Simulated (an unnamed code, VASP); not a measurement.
## Cross-check of NbTe2 between VASP and the unnamed code

Wanted: the spread between two codes on one cell, functional and k mesh. The cell is taken from a series of runs on this material, whose earlier steps may have relaxed, scaled, displaced or heated it; both programs get it as it stands.

Main program and level: unnamed code; plane waves, with VASP 6.6.1 beside it; PBEsol.

### Step 1. The starting structure

The cell holds 3 atoms: 1 Nb and 2 Te. Its edges and angles: a = 3.582 Å, b = 3.582 Å, c = 30.424 Å, α = 90.0°, β = 90.0°, γ = 120.0°. Vacuum lies along c.

### Step 2. The unnamed code: zone-centre phonons, PBEsol

The unnamed code runs on its default PAW (the set named soft_2) files.

Second derivatives magnify differences that forces hide, and they need a tight electronic threshold.

Input file input.yaml:

```yaml
crystal:
  lattice:
    - [3.5815075528, 0.0, 0.0]
    - [-1.7907537764, 3.1016765246, 0.0]
    - [0.0, 0.0, 30.424]
  atoms:
    - { symbol: Nb, position: [0.0, 0.0, 0.328687878] }
    - { symbol: Te, position: [0.3333333333, 0.6666666667, 0.3899027598] }
    - { symbol: Te, position: [0.6666666667, 0.3333333333, 0.2674729962] }
  periodic: [true, true, false]
kpoints:
  mp_grid: { grid: [18, 18, 1] }
hamiltonian:
  xc: pbesol
scf:
  occupations: { method: methfessel_paxton, width: 0.15 }
output:
  eigenvalues: true
phonons:
  method: dfpt
```

On the command line:

```sh
$ dft run input.yaml --threads 8 --pin off --max-ram 14336MiB --backend cpu --events-out ev --progress --plain --runs-dir out
```

Numbers of over 12 decimals in the logs are rounded to 6 here.

The log of the run:

```text
Warning: crystal.symmetry: narrowed to the stabiliser of the run's FFT grids — unitary ops 12 → 6. A phonons.method: dfpt run fills in the rows of the dynamical matrix that it does not solve by its symmetry operations, which is exact only for operations that map its FFT grids onto themselves: filled in by any other, the frequencies could depend on the order in which like atoms are typed, or, by more than the grids' own error, on where the crystal sits among the grids' points. Excluded: 6 operations. The run can therefore solve more perturbations, solve them on more k-points, or both, and cost more. [rest of the remark cut]
Engine: dft, aarch64-unknown-linux-gnu
Pseudopotentials: kind: paw
Pseudopotential: Nb, paw, valence charge 13, recommended cutoff 420 eV (normal), Nb.paw
Pseudopotential: Te, paw, valence charge 16, recommended cutoff 420 eV (normal), Te.paw
Functional definition: PBEsol
  exchange = pbesol_x
  correlation = pbesol_c
Crystal: 3 atoms, lattice volume = 337.970 Å³
Basis set: ecut = 420 eV, 6467 PW (Γ), exchange–correlation on 48×48×432 points (8 copies of the dense FFT grid, shifted against one another)
Bands: 27, of which v1, the nominal top of the filled ones, is band 23 counted from 1 (22 counted from 0)
Symmetry: 12 space group operations
k-points: 91 of 324 (irreducible under 2 space group operations, time reversal used)
Non-local potential: Nb, projectors of the file, l = 0: 3, l = 1: 2, l = 2: 2, l = 3: 1
Non-local potential: Te, projectors of the file, l = 0: 2, l = 1: 2, l = 2: 2, l = 3: 2
PAW form: soft (Blöchl's): semilocal exchange-correlation on the pseudo side does not see the compensation charge
PAW frozen core: Nb, regenerated for the run's functional, and the local potential with it (the file was generated under x = pbe(κ = 0.804, μ = 0.219515), c = pbe(β = 0.066725))
PAW frozen core: Te, regenerated for the run's functional, and the local potential with it (the file was generated under x = pbe(κ = 0.804, μ = 0.219515), c = pbe(β = 0.066725))
PAW one-centre angular grid: Nb, 590 points (default); XC on 64 Gauss nodes
PAW one-centre angular grid: Te, 590 points (default); XC on 64 Gauss nodes
Initial density: superposition of atomic densities (neutral atoms: chi_scale 0, normalization atom), corrected by the library's trained network
Initial wavefunctions: pseudopotential atomic-orbital guess
Functional: x = pbesol(κ = 0.804, μ = 0.123457), c = pbesol(β = 0.046)
SCF iter   1: F=—  HF=-18299.680140 eV  |F-HF|=—  |Δ(HF+E_count)|=         —  Δρ=1.92e-3  dr2=1.43e-2  ethr=1.77e-3  ⟨swp⟩=12.6  Hψ=17040  notcnv=0
preconditioner: auto → LDOS  [metal: Δε(μ)=0.061 eV  Ē_g=6.876 eV  σ=0.150 eV  W_gap=0.33  n_scr=18 (ndim 8)  ℏωp=8.3 eV  f_vac=0.742  D(μ)=2.37/eV (n_scr^D=10)  β→1.0]
SCF iter   2: F=—  HF=-18299.679622 eV  |F-HF|=—  |Δ(HF+E_count)|=   5.19e-4  S|Δr|=    0.00e0  Δρ=8.24e-4  dr2=3.44e-3  ethr=3.17e-5  ⟨swp⟩=3.0  Hψ=5941  notcnv=0
SCF iter   3: F=—  HF=-18299.679183 eV  |F-HF|=—  |Δ(HF+E_count)|=   4.38e-4  S|Δr|=    0.00e0  Δρ=2.07e-4  dr2=1.90e-4  ethr=7.65e-6  ⟨swp⟩=3.0  Hψ=5411  notcnv=0  defer=1
SCF iter   4: F=—  HF=-18299.679184 eV  |F-HF|=—  |Δ(HF+E_count)|=   8.38e-7  S|Δr|=    0.00e0  Δρ=8.84e-5  dr2=3.96e-5  ethr=4.23e-7  ⟨swp⟩=4.0  Hψ=5794  notcnv=0  defer=1
SCF iter   5: F=—  HF=-18299.679176 eV  |F-HF|=—  |Δ(HF+E_count)|=   7.81e-6  S|Δr|=    0.00e0  Δρ=1.92e-5  dr2=1.79e-6  ethr=8.80e-8  ⟨swp⟩=3.2  Hψ=5569  notcnv=0  defer=1
SCF iter   6: F=—  HF=-18299.679262 eV  |F-HF|=—  |Δ(HF+E_count)|=   8.53e-5  S|Δr|=    0.00e0  Δρ=5.50e-6  dr2=3.07e-7  ethr=3.98e-9  ⟨swp⟩=3.2  Hψ=5383  notcnv=0
SCF iter   7: F=—  HF=-18299.679262 eV  |F-HF|=—  |Δ(HF+E_count)|=   6.38e-9  S|Δr|=    0.00e0  Δρ=1.28e-6  dr2=6.85e-9  ethr=6.82e-10  ⟨swp⟩=3.2  Hψ=4723  notcnv=0
SCF iter   8: F=—  HF=-18299.679262 eV  |F-HF|=—  |Δ(HF+E_count)|=   4.99e-8  S|Δr|=    0.00e0  Δρ=2.28e-7  dr2=2.73e-10  ethr=1.52e-11  ⟨swp⟩=3.3  Hψ=5492  notcnv=0
SCF iter   9: F=—  HF=-18299.679262 eV  |F-HF|=—  |Δ(HF+E_count)|=   3.28e-9  S|Δr|=    0.00e0  Δρ=3.92e-8  dr2=1.04e-11  ethr=1.00e-12  ⟨swp⟩=3.2  Hψ=4922  notcnv=0
SCF iter  10: F=-18299.679262 eV  HF=-18299.679262 eV  |F-HF|=7.64e-11  |Δ(HF+E_count)|=  4.69e-10  S|Δr|=    0.00e0  Δρ=6.42e-9  dr2=7.12e-14  ethr=1.00e-12  ⟨swp⟩=14.5  Hψ=17922  notcnv=0
SCF 1 converged in 10 iterations: F = -18299.679262 eV  dr2 = 7.12e-14
  greatest PAW one-centre occupation: 0.998 electrons in one spin orbital (limit 2), on the Te atom at site 2 (counted from 0), in its partial waves of l = 2
DFPT response loops at Γ: preconditioner auto → none (partly filled bands, converged f_vac=0.741); β = 0.50; Broyden in place of MSR1
SCF converged after 10 iterations
Stability not checked: this state was not tested for a lower state beside it, because cold or Methfessel-Paxton smearing, or corrected tetrahedra, fill the levels in a way that the test cannot read (fill_not_monotonic; see scf.lower_state_search)
Free energy (F): -18299.679262 eV
Harris-Foulkes:  -18299.679262 eV  (|F-HF|=7.64e-11)
Internal energy: -18299.678552 eV  (E = F + TS)
E sigma→0 (E₀):  -18299.679084 eV
Entropy (-TS):   -0.000710 eV (-0.237 meV/atom)
Fermi energy:    -4.655978 eV
--- Per-component energies (eV) ---
  E_band       = -1317.341262
  E_kinetic    = 756.874034
  E_local      = -97154.922133  (includes V_loc(G=0)·N_el)
  E_nonlocal   = -493.506556
  E_hartree    = 48432.714683
  E_xc         = -421.471747
  E_vxc        = -421.164658  (∫ρ·V_xc dr)
  E_paw        = -12187.855805  (= ΣΔE_a)
  E_vpaw       = -870.050935  (= ΣTr[D̂ρ^β])
  E_aug_tail   = -0.000387  (compensation charges beyond the density's cutoff)
  E_ewald      = 42767.551019
  E_core_change = 0.938339  (= ΣΔE_core)
  E_smearing   = -0.000710  (= −TS)
  E_closure    = 0.000000  (closes the sum)
  Σ components = -18299.679262   (vs F -18299.679262, Δ=0.00e0)
--- Band table (eV; the first three rows and the last of 91) ---
  k-point 0: bands = [... 19 lower, -6.4842, -4.9745, -4.4221, -4.4221, -3.1941, -3.1941, -0.6120, -0.6120]
  k-point 1: bands = [... 19 lower, -6.3284, -4.9998, -4.5764, -4.5379, -3.2923, -3.1074, -0.9178, -0.6745]
  k-point 2: bands = [... 19 lower, -6.1710, -5.3008, -4.8191, -4.7847, -3.4289, -2.9492, -1.4836, -0.8125]
  k-point 90: bands = [... 19 lower, -7.5474, -7.4704, -6.7562, -4.0316, -3.6400, -2.4759, -2.3137, -0.6501]
--- Phonons (Γ-DFPT): 6 representative perturbations + reference, on 91 of 324 k-points (Σ response iterations 30) ---
  ASR residual: 1.255e-4 → 0.000e0 eV/Å²; symmetrization residual: 6.205e-5 eV/Å²
  The last average, over the group as it would stand without the narrowing to the FFT grids, took up to 1.588e-6 eV/Å² of the zone centre's force constants
  ASR residual per site (eV/Å²): 1.26e-4 5.77e-5 5.45e-5
  Γ frequencies (cm⁻¹): 0.00 0.00 0.00 104.91 104.91 155.47 166.67 166.67 281.43
  non-analytic LO–TO correction: not included (Born effective charges unavailable; polar crystals: no LO–TO splitting at Γ)
```

Run time: 75 s. Hardware: 8 threads of Arm Neoverse V2, shared host; peak memory 2.9 GiB.

(Part 1 of 2 ends here.)

[Lines on the potential files, build, host, timing and source positions are cut from VASP's logs without a mark.]

[Logs are printed without paths, hosts, clocks, repeated set-up lines and the standing remarks that a program may print on its own settings, such as how far it seeks lower states.]

[Hosts, paths, dates, database ids (printed as entryN), source tags and the programs' standing remarks are cut or masked in the printed files.]

[VASP runs that did not converge can be left out without a line of their own.]
